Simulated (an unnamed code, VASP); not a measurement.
# W2CSO (W2COS MXene bilayer, AA) in two plane-wave programs, part 2 of 2

One calculation is typed for both programs; each brings its own data sets. How far apart do they land? The cell is taken from a series of runs on this material, whose earlier steps may have relaxed, scaled, displaced or heated it; both programs get it as it stands.

VASP 6.6.1 and the unnamed code.

So far: The starting structure; the unnamed code: single point, r2SCAN with D4.

**3. VASP: single point, r2SCAN with D4**

Level of this step: r2SCAN with D4, no spin polarisation; plane waves and PAW (S, W, C, O) (VASP).

The same cell, functional, mesh and smearing now go to VASP, with its own data sets.

Lines of VASP's logs that name or quote its potential files are left out.

Contents of INCAR:

```
SYSTEM = W2CSO
PREC = Accurate
ENCUT = 580
EDIFF = 1E-06
NELM = 300
ISMEAR = -1
SIGMA = 0.05
LREAL = .FALSE.
ALGO = Normal
METAGGA = R2SCAN
IVDW = 13
VDW_S6 = 1
VDW_S8 = 0.6018749
VDW_A1 = 0.51559235
VDW_A2 = 5.77342911
LASPH = .TRUE.
NBANDS = 38
LORBIT = 11
LWAVE = .FALSE.
LCHARG = .FALSE.
ISIF = 2
LDIPOL = .TRUE.
IDIPOL = 3
DIPOL = 0.5 0.5 0.506
LVHAR = .TRUE.
GGA_COMPAT = .FALSE.
NELMDL = -8
LMIXTAU = .TRUE.
KPAR = 2
AMIX = 0.1
BMIX = 1E-04
```

Contents of POSCAR:

```
W2CSO
1.0
    3.1668840717      0.0000000000      0.0000000000
   -1.5834420358      2.7426020569      0.0000000000
    0.0000000000      0.0000000000     30.6012095887
S W C O
2 4 2 2
Direct
    0.3333333333      0.6666666667      0.2941060213
    0.3333333333      0.6666666667      0.5459287288
    0.6666666666      0.3333333334      0.3475674244
    0.3333333333      0.6666666667      0.4182419006
    0.6666666666      0.3333333334      0.5992595462
    0.3333333333      0.6666666667      0.6702116803
    1.0000000000      0.0000000000      0.3838197593
    1.0000000000      0.0000000000      0.6356480714
    0.6666666666      0.3333333334      0.4541093110
    0.6666666666      0.3333333334      0.7058939787
```

Contents of KPOINTS:

```
Automatic mesh
0
Gamma
18 18 1
0 0 0
```

The projector-augmented-wave data sets are S, W, C and O (PBE family, release 64).

On the command line:

```sh
$ mpirun -np 2 vasp_std
```

Numbers of over 12 decimals in the logs are rounded to 6 here.

The program printed:

```text
[banner, memory and clock lines left out]
running    2 mpi-ranks, on    1 nodes
 distrk:  each k-point on    1 cores,    2 groups
 distr:  one band on    1 cores,    1 groups

 POSCAR found type information on POSCAR S W C O
 POSCAR found :  4 types and      10 ions
|                                                                             |
|               ----> ADVICE to this user running VASP <----                  |
|                                                                             |
|     You enforced a specific xc type in the INCAR file but a different       |
|     [... a line on the potential file left out ...]
|     I HOPE YOU KNOW WHAT YOU ARE DOING!                                     |
|                                                                             |

 LDA part: xc-table for (None), standard interpolation
 POSCAR, INCAR and KPOINTS ok, starting setup
 FFT: planning ... GRIDC
 FFT: planning ... GRID_SOFT
 FFT: planning ... GRID
 WAVECAR not read
 entering main loop
       N       E                     dE             d eps       ncg     rms          rms(c)
DAV:   1     0.264540517363E+03    0.26454E+03   -0.26052E+04  2820   0.137E+03
DAV:   2    -0.225191194915E+03   -0.48973E+03   -0.47204E+03  3872   0.326E+02
DAV:   3    -0.277768231792E+03   -0.52577E+02   -0.51242E+02  3442   0.106E+02
DAV:   4    -0.279829782818E+03   -0.20616E+01   -0.20384E+01  3906   0.213E+01
DAV:   5    -0.279891978476E+03   -0.62196E-01   -0.62005E-01  3738   0.347E+00
DAV:   6    -0.279894378979E+03   -0.24005E-02   -0.23988E-02  4004   0.684E-01
DAV:   7    -0.279894481820E+03   -0.10284E-03   -0.10279E-03  3880   0.124E-01
DAV:   8    -0.279894485916E+03   -0.40965E-05   -0.40955E-05  3718   0.239E-02    0.621E+01
DAV:   9    -0.264970335558E+03    0.14924E+02   -0.65338E+00  3908   0.120E+01    0.511E+01
DAV:  10    -0.437601290710E+03   -0.17263E+03   -0.12224E+03  5304   0.709E+01    0.106E+02
DAV:  11    -0.364838764419E+03    0.72763E+02   -0.15947E+02  3612   0.441E+01    0.586E+01
DAV:  12    -0.248852130896E+03    0.11599E+03   -0.46220E+02  4676   0.361E+01    0.239E+01
DAV:  13    -0.257318040276E+03   -0.84659E+01   -0.74290E+01  3726   0.274E+01    0.180E+01
DAV:  14    -0.259989212446E+03   -0.26712E+01   -0.10405E+01  3886   0.167E+01    0.137E+01
[...]
DAV:  51    -0.259459631462E+03    0.11878E-03   -0.53772E-04  3874   0.110E-01    0.368E-01
DAV:  52    -0.259459423156E+03    0.20831E-03   -0.39989E-04  4126   0.120E-01    0.275E-01
DAV:  53    -0.259459458095E+03   -0.34939E-04   -0.18443E-04  3600   0.703E-02    0.208E-01
DAV:  54    -0.259459615008E+03   -0.15691E-03   -0.41967E-04  3504   0.107E-01    0.586E-02
DAV:  55    -0.259459625392E+03   -0.10384E-04   -0.95446E-05  3524   0.534E-02    0.741E-02
DAV:  56    -0.259459626754E+03   -0.13612E-05   -0.64611E-06  3446   0.133E-02    0.785E-02
DAV:  57    -0.259459620336E+03    0.64177E-05   -0.39942E-06  2900   0.132E-02    0.818E-02
DAV:  58    -0.259459621215E+03   -0.87958E-06   -0.46402E-06  3550   0.131E-02
   1 F= -.26065841E+03 E0= -.26064446E+03  d E =-.279006E-01
```

OUTCAR, selected parts (step 3):

```text
ion  position               nearest neighbor table
   1  0.333  0.667  0.294-   3 2.45   3 2.45   3 2.45
   2  0.333  0.667  0.546-   5 2.45   5 2.45   5 2.45
   3  0.667  0.333  0.348-   7 2.14   7 2.14   7 2.14   1 2.45   1 2.45   1 2.45   4 2.83   4 2.83
                             4 2.83
   4  0.333  0.667  0.418-   7 2.11   7 2.11   7 2.11   9 2.13   9 2.13   9 2.13   3 2.83   3 2.83
                             3 2.83
   5  0.667  0.333  0.599-   8 2.14   8 2.14   8 2.14   2 2.45   2 2.45   2 2.45   6 2.84   6 2.84
                             6 2.84
   6  0.333  0.667  0.670-   8 2.11   8 2.11   8 2.11  10 2.13  10 2.13  10 2.13   5 2.84   5 2.84
                             5 2.84
   7  0.000  0.000  0.384-   4 2.11   4 2.11   4 2.11   3 2.14   3 2.14   3 2.14
   8  0.000  0.000  0.636-   6 2.11   6 2.11   6 2.11   5 2.14   5 2.14   5 2.14
   9  0.667  0.333  0.454-   4 2.13   4 2.13   4 2.13
  10  0.667  0.333  0.706-   6 2.13   6 2.13   6 2.13

  LATTYP: Found a hexagonal cell.
 ALAT       =     3.1668840717
 C/A-ratio  =     9.6628764729

 Subroutine GETGRP returns: Found  6 space group operations
 (whereof  6 operations were pure point group operations)

The static configuration has the point symmetry C_3v.

 Found     37 irreducible k-points:

   k-points           NKPTS =     37   k-points in BZ     NKDIM =     37   number of bands    NBANDS=     38

   dimension x,y,z NGX =    28 NGY =   28 NGZ =  240
   dimension x,y,z NGXF=    56 NGYF=   56 NGZF=  480

   ENCUT  =  580.0 eV  42.63 Ry    6.53 a.u.   6.22  6.22 60.09*2*pi/ulx,y,z

   NELECT =      56.0000    total number of electrons

 k-points in reciprocal lattice and weights: Automatic mesh
   0.00000000  0.00000000  0.00000000       0.003
   0.05555556  0.00000000  0.00000000       0.019
   0.11111111  0.00000000  0.00000000       0.019
   0.16666667 -0.00000000  0.00000000       0.019
   0.22222222  0.00000000  0.00000000       0.019
   0.27777778 -0.00000000  0.00000000       0.019
   0.33333333  0.00000000  0.00000000       0.019
   0.38888889  0.00000000  0.00000000       0.019
   0.44444444  0.00000000  0.00000000       0.019
[...]
0.33333333  0.27777778  0.00000000       0.037
   0.33333333  0.33333333  0.00000000       0.006

 dipolmoment           0.000000      0.000000      0.043194 electrons x Angstroem

 average (electrostatic) potential at core
       1 -94.4071       2 -94.3799       3 -51.9247       4 -52.4936       5 -51.9247
       6 -52.5253       7 -57.2553       8 -57.2427       9 -79.2408      10 -79.1838

 E-fermi :   0.6267

 k-point     1 :       0.0000    0.0000    0.0000
  band No.  band energies     occupation
    ...
     26      -0.7522      2.00000
     27      -0.7095      2.00000
     28      -0.7095      2.00000
     29      -0.4435      2.00000
     30      -0.3434      2.00000
     31       1.3570      0.00000
     32       1.3570      0.00000
     33       1.3764      0.00000
     34       1.3764      0.00000
     35       1.9584      0.00000
    ...

 k-point     2 :       0.0556    0.0000    0.0000
  band No.  band energies     occupation
    ...
     26      -0.9916      2.00000
     27      -0.6485      2.00000
     28      -0.6009      2.00000
     29      -0.1710      2.00000
     30      -0.0862      2.00000
     31       1.3968      0.00000
     32       1.4123      0.00000
     33       1.4133      0.00000
     34       1.4324      0.00000
     35       2.0971      0.00000
    ...

 k-point     3 :       0.1111    0.0000    0.0000
  band No.  band energies     occupation
    ...
     26      -1.3581      2.00000
     27      -0.4614      2.00000
     28      -0.4070      2.00000
     29       0.1389      1.99988
     30       0.2468      1.99900
     31       1.4740      0.00000
     32       1.4851      0.00000
     33       1.6076      0.00000
     34       1.6280      0.00000
     35       2.4316      0.00000
    ...

  DFT-D4 for vdW energy calculation

  Edisp (eV):   -1.19879

  Total      -0.05996    -0.05996    -0.63028    -0.00000     0.00000     0.00000
  in kB      -0.36146    -0.36146    -3.79935    -0.00000     0.00000     0.00000
  external pressure =       -1.51 kB  Pullay stress =        0.00 kB

  energy-cutoff  :      580.00
  volume of cell :      265.79
      direct lattice vectors                 reciprocal lattice vectors
     3.166884072  0.000000000  0.000000000     0.315767795  0.182308621  0.000000000
    -1.583442036  2.742602057  0.000000000     0.000000000  0.364617243  0.000000000
     0.000000000  0.000000000 30.601209589     0.000000000  0.000000000  0.032678447

 POSITION                                       TOTAL-FORCE (eV/Angst)
 -----------------------------------------------------------------------------------
     -0.00000      1.82840      9.00000         0.000000      0.000000      0.046913
     -0.00000      1.82840     16.70608         0.000000     -0.000000      0.037032
      1.58344      0.91420     10.63598         0.000000     -0.000000      0.071203
     -0.00000      1.82840     12.79871         0.000000     -0.000000     -0.133709
      1.58344      0.91420     18.33807        -0.000000     -0.000000      0.077637
     -0.00000      1.82840     20.50929        -0.000000     -0.000000     -0.112480
      0.00000      0.00000     11.74535         0.000000      0.000000     -0.048297
      0.00000      0.00000     19.45160        -0.000000      0.000000     -0.038550
      1.58344      0.91420     13.89629        -0.000000     -0.000000      0.080362
      1.58344      0.91420     21.60121         0.000000      0.000000      0.019888
 -----------------------------------------------------------------------------------
    total drift:                                0.000001     -0.000001     -0.006785

  FREE ENERGIE OF THE ION-ELECTRON SYSTEM (eV)
  ---------------------------------------------------
  free  energy   TOTEN  =      -260.6584130920 eV

  energy  without entropy=     -260.6305125319  energy(sigma->0) =     -260.64446281

 vacuum level on the upper side and lower side of the slab         6.612         5.714

 total charge
# of ion       s       p       d       tot
------------------------------------------
    1        1.353   2.393   0.000   3.746
    2        1.357   2.384   0.000   3.740
    3        0.570   0.795   4.347   5.713
    4        0.550   0.786   4.202   5.537
    5        0.570   0.796   4.343   5.709
    6        0.549   0.786   4.192   5.528
    7        0.889   1.630   0.000   2.520
    8        0.889   1.628   0.000   2.517
    9        1.569   3.439   0.000   5.008
   10        1.569   3.436   0.000   5.005
--------------------------------------------------
tot          9.864  18.074  17.085  45.023

[... 3 further parts left out ...]
```

This run has no spin polarisation, so a moment on W, if there is one, isn't seen.

**4. Comparison**

Known differences besides the potentials themselves: VASP keeps PBE cores, the unnamed code makes them for the functional; the data sets hold 88 valence electrons in the unnamed code (on its default PAW (the set named soft_2) files) and 56 in VASP; the cutoff is 500 eV in the unnamed code and 580 eV in VASP. Total energies have different zeros and are not compared.

Compared:

```csv
quantity,unnamed code,VASP,difference
"work function, lower of the two faces (eV)",5.10,5.09,+0.01
"work function, higher of the two faces (eV)",5.89,5.99,-0.10
```

VASP's last cycles still show a density residual of 8e-03, so its state may not be settled. Where the cell holds vacuum, a pressure given here is an average over it and none of the material.

**5. What came out**

```json
{
  "difference in work function, higher of the two faces (single point, r2SCAN with D4)": "-0.100 eV"
}
```

In words: The difference in work function, higher of the two faces is -0.100 eV (single point, r2SCAN with D4). The data sets hold unlike numbers of valence electrons (88 in the unnamed code and 56 in VASP), so part of the differences may come from the potentials. VASP runs on this material, other cells and data sets included, that failed, at least at their first try: single point, r2SCAN (not converged). How closely two codes agree says nothing of how well the functional describes the real material.

[Lines on the potential files, build, host, timing and source positions are cut from VASP's logs without a mark.]

[Logs are printed without paths, hosts, clocks, repeated set-up lines and the standing remarks that a program may print on its own settings, such as how far it seeks lower states.]

[Hosts, paths, dates, database ids (printed as entryN), source tags and the programs' standing remarks are cut or masked in the printed files.]

[VASP runs that did not converge can be left out without a line of their own.]
